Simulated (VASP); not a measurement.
Set up this calculation in VASP 6.6.1, as the native input.

```
Task                            : evGW0 quasiparticle levels
Functional                      : PBE
Potentials or basis             : VASP PAW PBE potentials, release 64 (Mo_sv_GW, S_GW)
Cutoff                          : 500 eV
k mesh                          : 4 × 4 × 1
Occupations                     : gaussian, width 0.01 eV
Spin                            : no spin polarisation
GW scheme                       : evGW0
GW iterations                   : 4
Cutoff of the response function : 120
Frequency points                : 50
Empty bands                     : 320
Further INCAR settings          : ALGO = EVGW0; EDIFF = 1e-08; NBANDS = 346
```

The system is MoS2.

```
CELL_PARAMETERS angstrom
3.16900 0.00000 0.00000
-1.58450 2.74443 0.00000
0.00000 0.00000 12.32400
ATOMIC_POSITIONS crystal
Mo 0.66667 0.33333 0.75000
Mo 0.33333 0.66667 0.25000
S 0.66667 0.33333 0.37700
S 0.33333 0.66667 0.87700
S 0.66667 0.33333 0.12300
S 0.33333 0.66667 0.62300
```

The input as run:

POSCAR

```
MoS2
1.0
    3.1690000000      0.0000000000      0.0000000000
   -1.5845000000      2.7444345046      0.0000000000
    0.0000000000      0.0000000000     12.3240000000
Mo S
2 4
Direct
    0.6666666667      0.3333333333      0.7500000000
    0.3333333333      0.6666666667      0.2500000000
    0.6666666667      0.3333333333      0.3770000000
    0.3333333333      0.6666666667      0.8770000000
    0.6666666667      0.3333333333      0.1230000000
    0.3333333333      0.6666666667      0.6230000000
```

INCAR.step1

```
SYSTEM = MoS2
PREC = Accurate
ENCUT = 500
EDIFF = 1E-8
ISMEAR = 0
SIGMA = 0.01
LREAL = .False.
LASPH = .True.
NELM = 60
ALGO = Normal
LWAVE = .True.
LCHARG = .False.
GGA = PE
KPAR = 4
```

INCAR.step2

```
SYSTEM = MoS2
PREC = Accurate
ENCUT = 500
EDIFF = 1E-8
ISMEAR = 0
SIGMA = 0.01
LREAL = .False.
LASPH = .True.
NELM = 1
ALGO = Exact
LWAVE = .True.
LCHARG = .False.
GGA = PE
NBANDS = 346
LOPTICS = .True.
ISTART = 1
KPAR = 4
```

INCAR.step3

```
SYSTEM = MoS2
PREC = Accurate
ENCUT = 500
EDIFF = 1E-8
ISMEAR = 0
SIGMA = 0.01
LREAL = .False.
LASPH = .True.
ALGO = EVGW0
LWAVE = .False.
LCHARG = .False.
GGA = PE
NELMGW = 4
NBANDS = 346
ENCUTGW = 120
NOMEGA = 50
PRECFOCK = Fast
ISTART = 1
NBANDSGW = 34
KPAR = 4
```

KPOINTS

```
Automatic mesh
0
Gamma
  4 4 1
  0 0 0
```

Potentials or basis: VASP PAW PBE potentials, release 64 (Mo_sv_GW, S_GW).

Launch:

```console
$ cat potpaw_PBE.64/Mo_sv_GW/POTCAR potpaw_PBE.64/S_GW/POTCAR > POTCAR
$ cp INCAR.step1 INCAR
$ mpirun -np 4 vasp_std > vasp.out
$ cp INCAR.step2 INCAR
$ mpirun -np 4 vasp_std > vasp.out
$ cp INCAR.step3 INCAR
$ mpirun -np 4 vasp_std > vasp.out
```

It gave:

```json
{
  "Band gap on the k mesh, mean-field level": "1.21 eV, indirect (least direct gap 2.10 eV)",
  "Quasiparticle gap": "1.82 eV",
  "Least direct quasiparticle gap": "2.80 eV"
}
```

Caveat: the k mesh is coarse (spacing up to 0.57 Å⁻¹), so the values aren't converged; screening cutoff and mesh are small and nothing is extrapolated, so the quasiparticle values aren't converged; an odd mesh through Γ misses points on the zone boundary, where band edges often lie.

Run time: 8.1 min on 4 MPI ranks on Intel(R) Xeon(R) Platinum 8559C (Emerald Rapids), with other jobs on the host, peak memory 1.2 GiB a rank.

A second look at the settings:

The output of the VASP run above holds a warning:

```
Automatic setting of frequency mesh for GW failed. Frequency mesh
properly not suitable for determining QP energies. Consider
increasing number of kpoints.
```

The frequency grid, with NOMEGA = 50 and OMEGAMAX left to VASP, is too coarse for a Kohn–Sham gap of 1.21 eV. By default VASP stretches the grid to reach the deepest valence level, and Mo_sv_GW holds deep semicore states, so few points are left for the transitions near the gap. The warning speaks of k-points, but it appears when OMEGAMAX/NOMEGA is more than about half the Kohn–Sham gap, and a denser frequency grid ends it on the same k mesh.

So the calculation was run again with these lines in the INCAR, all else as before:

```
NOMEGA = 96
OMEGAMAX = 30
```

The warning no longer appears. A third run, with NOMEGA = 192, tests whether that is enough.

|  | first run | second run | third run |
| --- | --- | --- | --- |
| quasiparticle gap (eV) | 1.82 | 1.69 | 1.68 |
| least direct quasiparticle gap (eV) | 2.80 | 2.67 | 2.66 |

The coarse grid made the gap 0.13 eV wider than the second run's. Refining further moves it by only 0.01 eV, so about 1.68 eV is the value to keep from these settings. The k mesh, the bands and the response cutoff are unchanged, so this says nothing about their convergence.

All runs used VASP 6.6.1, the later ones in a build with local bug fixes that don't change this comparison. The second took 41 min on one core of an Intel Xeon Platinum 8375C, on a shared host.
